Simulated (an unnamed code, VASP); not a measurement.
# BP: VASP beside the unnamed code, part 2 of 2

Wanted: the spread between two codes on one cell, functional and k mesh.

VASP 6.6.1 and the unnamed code.

So far: The starting structure; VASP: G0W0 gap, PBE.

### 3. The unnamed code: G0W0 gap, PBE

Level of this step: the unnamed code beside VASP: G0W0 on Kohn-Sham DFT, plane waves, PBE, G0W0 (unnamed code).

The unnamed code runs on its default PAW (the set named soft_2) files.

The same cell, functional and mesh now go to the unnamed code, which takes its cutoff from its data sets.

Contents of input.yaml:

```yaml
crystal:
  lattice:
    - [0.0, 2.269, 2.269]
    - [2.269, 0.0, 2.269]
    - [2.269, 2.269, 0.0]
  atoms:
    - { symbol: B, position: [0.0, 0.0, 0.0] }
    - { symbol: P, position: [0.25, 0.25, 0.25] }
hamiltonian:
  xc: pbe
  pseudopotentials: { kind: paw }
kpoints:
  mp_grid: { grid: [6, 6, 6] }
scf:
  occupations: { method: fixed }
gw:
  n_empty_bands: 52
  ecut_chi: 100.0
  qp_bands: [v2, c2]
  qp_kpoints: band_edges
  screening: { model: contour_deformation }
```

Started as:

```
dft run input.yaml --threads 4 --pin off --max-ram 9216MiB --backend cpu --events-out ev --progress --plain --runs-dir out
```

Numbers of over 12 decimals in the logs are rounded to 6 here.

Output:

```text
Engine: dft, aarch64-unknown-linux-gnu
Pseudopotentials: kind: paw
Pseudopotential: B, paw, valence charge 3, recommended cutoff 420 eV (normal), B.paw
Pseudopotential: P, paw, valence charge 5, recommended cutoff 420 eV (normal), P.paw
Functional definition: PBE
  parameter kappa = 0.804
  parameter beta = 0.066725
  exchange = pbe_x(kappa = kappa, mu = beta*pi^2/3)
  correlation = pbe_c(beta = beta)
Crystal: 2 atoms, lattice volume = 23.363 Å³
Basis set: ecut = 420 eV, 459 PW (Γ)
Bands: 8, of which v1, the nominal top of the filled ones, is band 4 counted from 1 (3 counted from 0)
Symmetry: 24 space group operations
Space group: F-43m (ITA 216), of the structure as read, at distance tolerance 2.9e-5 Å
k-points: 16 of 216 (time reversal used)
Non-local potential: B, projectors of the file, l = 0: 2, l = 1: 2, l = 2: 1
Non-local potential: P, projectors of the file, l = 0: 2, l = 1: 2, l = 2: 2
PAW form: soft (Blöchl's): semilocal exchange-correlation on the pseudo side does not see the compensation charge
PAW one-centre angular grid: B, 110 points (default); XC on 64 Gauss nodes
PAW one-centre angular grid: P, 110 points (default); XC on 64 Gauss nodes
Initial density: superposition of atomic densities (neutral atoms: chi_scale 0, normalization atom), corrected by the library's trained network
Initial wavefunctions: pseudopotential atomic-orbital guess
Functional: x = pbe(κ = 0.804, μ = 0.219515), c = pbe(β = 0.066725)
SCF iter   1: F=—  HF=-912.429238 eV  |F-HF|=—  |Δ(HF+E_count)|=         —  Δρ=1.32e-3  dr2=3.32e-4  ethr=1.77e-3  ⟨swp⟩=5.1  Hψ=935  notcnv=0  defer=28
preconditioner: auto → none  [insulator: Δε(μ)=1.332 eV  Ē_g=12.804 eV  n_scr=0 (ndim 8)  ℏωp=21.7 eV  f_vac=0.000  ε∞_Penn≈3.9]
SCF iter   2: F=—  HF=-912.429383 eV  |F-HF|=—  |Δ(HF+E_count)|=   1.45e-4  Δρ=8.07e-4  dr2=1.47e-4  ethr=4.14e-6  ⟨swp⟩=2.3  Hψ=359  notcnv=0  defer=27
SCF iter   3: F=—  HF=-912.429354 eV  |F-HF|=—  |Δ(HF+E_count)|=   2.88e-5  Δρ=4.08e-4  dr2=1.77e-5  ethr=1.84e-6  ⟨swp⟩=2.0  Hψ=180  notcnv=0  defer=27
SCF iter   4: F=—  HF=-912.429379 eV  |F-HF|=—  |Δ(HF+E_count)|=   2.48e-5  Δρ=1.79e-4  dr2=9.73e-6  ethr=2.22e-7  ⟨swp⟩=2.0  Hψ=196  notcnv=0  defer=26
SCF iter   5: F=—  HF=-912.429376 eV  |F-HF|=—  |Δ(HF+E_count)|=   2.42e-6  Δρ=8.30e-5  dr2=2.08e-6  ethr=1.22e-7  ⟨swp⟩=1.1  Hψ=131  notcnv=0  defer=25
SCF iter   6: F=—  HF=-912.429376 eV  |F-HF|=—  |Δ(HF+E_count)|=   5.60e-7  Δρ=3.36e-5  dr2=3.39e-7  ethr=2.60e-8  ⟨swp⟩=1.5  Hψ=148  notcnv=0  defer=25
SCF iter   7: F=-912.429376 eV  HF=-912.429376 eV  |F-HF|=2.26e-8  |Δ(HF+E_count)|=   9.55e-8  Δρ=1.03e-5  dr2=3.13e-8  ethr=1.25e-9  ⟨swp⟩=6.6  Hψ=629  notcnv=0
SCF 1 converged in 7 iterations: F = -912.429376 eV  dr2 = 3.13e-8
  greatest PAW one-centre occupation: 0.774 electrons in one spin orbital (limit 2), on the P atom at site 1 (counted from 0), in its partial waves of l = 0
NSCF: frozen V_eff on 16 k-points
G₀W₀ screening: q 1/16
G₀W₀ screening: q 2/16 (q-point 6)
G₀W₀ screening: q 3/16 (q-point 7)
G₀W₀ screening: q 4/16 (q-point 8)
G₀W₀ screening: q 5/16 (q-point 11)
G₀W₀ screening: q 6/16 (q-point 14)
G₀W₀ screening: q 7/16 (q-point 15)
G₀W₀ screening: q 8/16 (q-point 9)
G₀W₀ screening: q 9/16 (q-point 12)
G₀W₀ screening: q 10/16 (q-point 16)
G₀W₀ screening: q 11/16 (q-point 2)
G₀W₀ screening: q 12/16 (q-point 3)
G₀W₀ screening: q 13/16 (q-point 5)
G₀W₀ screening: q 14/16 (q-point 10)
G₀W₀ screening: q 15/16 (q-point 4)
G₀W₀ screening: q 16/16 (q-point 13)
G₀W₀ self-energy: k 1/7
G₀W₀ self-energy: k 2/7
G₀W₀ self-energy: k 3/7
G₀W₀ self-energy: k 4/7
G₀W₀ self-energy: k 5/7
G₀W₀ self-energy: k 6/7
G₀W₀ self-energy: k 7/7
NSCF: frozen V_eff on 1 k-points
NSCF: frozen V_eff on 1 k-points
SCF converged after 7 iterations
Free energy (F): -912.429376 eV
Harris-Foulkes:  -912.429376 eV  (|F-HF|=2.26e-8)
Internal energy: -912.429376 eV  (E = F + TS)
E sigma→0 (E₀):  -912.429376 eV
Fermi energy:    9.270511 eV
--- Per-component energies (eV) ---
  E_band       = 22.235827
  E_kinetic    = 121.800787
  E_local      = -67.992223  (includes V_loc(G=0)·N_el)
  E_nonlocal   = 45.000352
  E_hartree    = 17.092499
  E_xc         = -94.874441
  E_vxc        = -100.549914  (∫ρ·V_xc dr)
  E_paw        = -647.964833  (= ΣΔE_a)
  E_vpaw       = -10.208404  (= ΣTr[D̂ρ^β])
  E_aug_tail   = 0.000001  (compensation charges beyond the density's cutoff)
  E_ewald      = -285.491518
  E_smearing   = -0.000000  (= −TS)
  E_closure    = 0.000000  (closes the sum)
  Σ components = -912.429376   (vs F -912.429376, Δ=0.00e0)
--- Band table (eV; the first three rows and the last of 16) ---
  k-point 0: bands = ["-6.1884", "9.2705", "9.2705", "9.2705", "12.6718", "12.6718", "12.6718", "16.6423"]
  k-point 1: bands = ["-5.6909", "6.4355", "8.6061", "8.6061", "13.2874", "13.5739", "13.5739", "17.9293"]
  k-point 2: bands = ["-4.2742", "2.5402", "7.8028", "7.8028", "13.1631", "14.1222", "14.1222", "19.3725"]
  k-point 15: bands = ["-1.1349", "1.0464", "3.9712", "4.0952", "13.0960", "13.7147", "18.3675", "19.0322"]
--- G₀W₀: contour deformation, 6 samples at zero and on the imaginary axis and 1 off it, 216 q-points, 52 empty bands' worth ---
  eigenvalues of the whole cell's RPA ε∞ on this k-mesh (on a slab, of 1 + 4πα/V) = 9.8067, 9.8067, 9.8067; static W/v taken at q = 0 is 0.101971
  bands read: the sum over 56 bands ends inside a degenerate multiplet in 2 slots, whose members it reads at an even weight; the widest, k=0: bands 55 to 57 (counted from 1) at 2/3 each
  gw.qp_kpoints: band_edges: 7 of 16 stored k-points solved, in 1 pass; an edge of the gap read off the rows below is read off those points alone
    valence top: of the k-points left out ik 8 came nearest to being solved in a further pass, in band 4 (counted from 1, as in the quasiparticle table): it holds the edge there only if its correction is more favourable than any solved in that band by at least 0.838 eV; those differ by 0.233 eV
    conduction bottom: of the k-points left out ik 10 came nearest to being solved in a further pass, in band 5 (counted from 1, as in the quasiparticle table): it holds the edge there only if its correction is more favourable than any solved in that band by at least 0.587 eV; those differ by 0.273 eV
    ik  band        ε_KS         Σx   Σc(E_QP)       V_xc       Z   E_QP_lin       E_QP  E_QP is
     0     3      9.2705   -16.4256     1.3238   -14.7993  0.7908     8.9674     8.9680  root
     0     4      9.2705   -16.4256     1.3238   -14.7993  0.7908     8.9674     8.9680  root
     0     5     12.6718    -8.6433    -4.4091   -13.5869  0.7900    13.2088    13.2063  root
     0     6     12.6718    -8.6433    -4.4091   -13.5869  0.7900    13.2088    13.2063  root
     1     3      8.6061   -16.4519     1.4974   -14.6206  0.7879     8.2714     8.2721  root
     1     4      8.6061   -16.4519     1.4974   -14.6206  0.7879     8.2714     8.2721  root
     1     5     13.2874    -8.7779    -4.5952   -13.8827  0.7872    13.7993    13.7970  root
     1     6     13.5739    -8.4628    -4.6959   -13.7260  0.7839    14.1444    14.1412  root
     2     3      7.8028   -16.8261     1.8678   -14.5640  0.7828     7.4072     7.4084  root
     2     4      7.8028   -16.8261     1.8678   -14.5640  0.7828     7.4072     7.4084  root
     2     5     13.1631    -8.9412    -4.6914   -14.1086  0.7874    13.6412    13.6391  root
     2     6     14.1222    -7.5729    -4.9411   -13.0733  0.7831    14.6850    14.6816  root
     3     3      7.5132   -17.0059     2.0152   -14.5733  0.7809     7.0943     7.0958  root
     3     4      7.5132   -17.0059     2.0152   -14.5733  0.7809     7.0943     7.0958  root
     3     5     13.0457    -9.0297    -4.6938   -14.1903  0.7880    13.5145    13.5125  root
     3     6     13.9765    -7.2069    -4.9016   -12.6410  0.7871    14.5123    14.5091  root
     4     3      7.5396   -16.4535     1.8292   -14.2284  0.7822     7.1425     7.1438  root
     4     4      7.5396   -16.4535     1.8292   -14.2284  0.7822     7.1425     7.1438  root
     4     5     11.7115    -8.2007    -4.1995   -12.8374  0.7963    12.1499    12.1487  root
     4     6     15.1233    -8.3954    -5.1663   -14.1786  0.7703    15.7449    15.7402  root
     9     3      5.7808   -17.0433     2.5891   -13.9486  0.7671     5.2723     5.2752  root
     9     4      5.7808   -17.0433     2.5891   -13.9486  0.7671     5.2723     5.2752  root
     9     5     10.6537    -7.8137    -4.0184   -12.1482  0.8022    10.9704    10.9698  root
     9     6     12.5772    -6.4308    -4.5841   -11.3314  0.8021    12.8947    12.8937  root
    12     3      5.1560   -17.2657     2.8576   -13.8727  0.7605     4.6169     4.6206  root
    12     4      5.1560   -17.2657     2.8576   -13.8727  0.7605     4.6169     4.6206  root
    12     5     10.6035    -7.2853    -4.1086   -11.6556  0.8027    10.8657    10.8652  root
    12     6     10.9292    -7.2002    -4.1537   -11.6433  0.8080    11.2192    11.2186  root
```

Wall time 4.2 s (4 threads of Arm Neoverse V2, shared host); peak memory 0.27 GiB; 12 s of CPU time.

### 4. Differences

Known differences besides the potentials themselves: the two programs' PAW sets differ in cores and partial waves; the cutoff is 420 eV in the unnamed code and 340 eV in VASP; VASP leaves aspherical gradient terms in its spheres out (LASPH is not set), the unnamed code keeps them; the unnamed code integrates over frequency by contour deformation, VASP on a grid of NOMEGA points. Total energies have different zeros and are not compared.

The two programs side by side:

```tsv
quantity	unnamed code	VASP	difference
G0W0 gap on the mesh (eV)	1.90	1.88	+0.02
PBE gap under it (eV)	1.33	1.33	0.00
```

### 5. Summary of results

| Item | Value |
| --- | --- |
| difference in G0W0 gap on the mesh (G0W0 gap, PBE) | 0.015 eV |

The difference in G0W0 gap on the mesh is 0.015 eV (G0W0 gap, PBE), within the 0.15 eV picked in this series as the mark of a large difference. How closely two codes agree says nothing of how well the functional describes the real material.

[Lines on the potential files, build, host, timing and source positions are cut from VASP's logs without a mark.]

[Logs are printed without paths, hosts, clocks, repeated set-up lines and the standing remarks that a program may print on its own settings, such as how far it seeks lower states.]

[Hosts, paths, dates, database ids (printed as entryN), source tags and the programs' standing remarks are cut or masked in the printed files.]
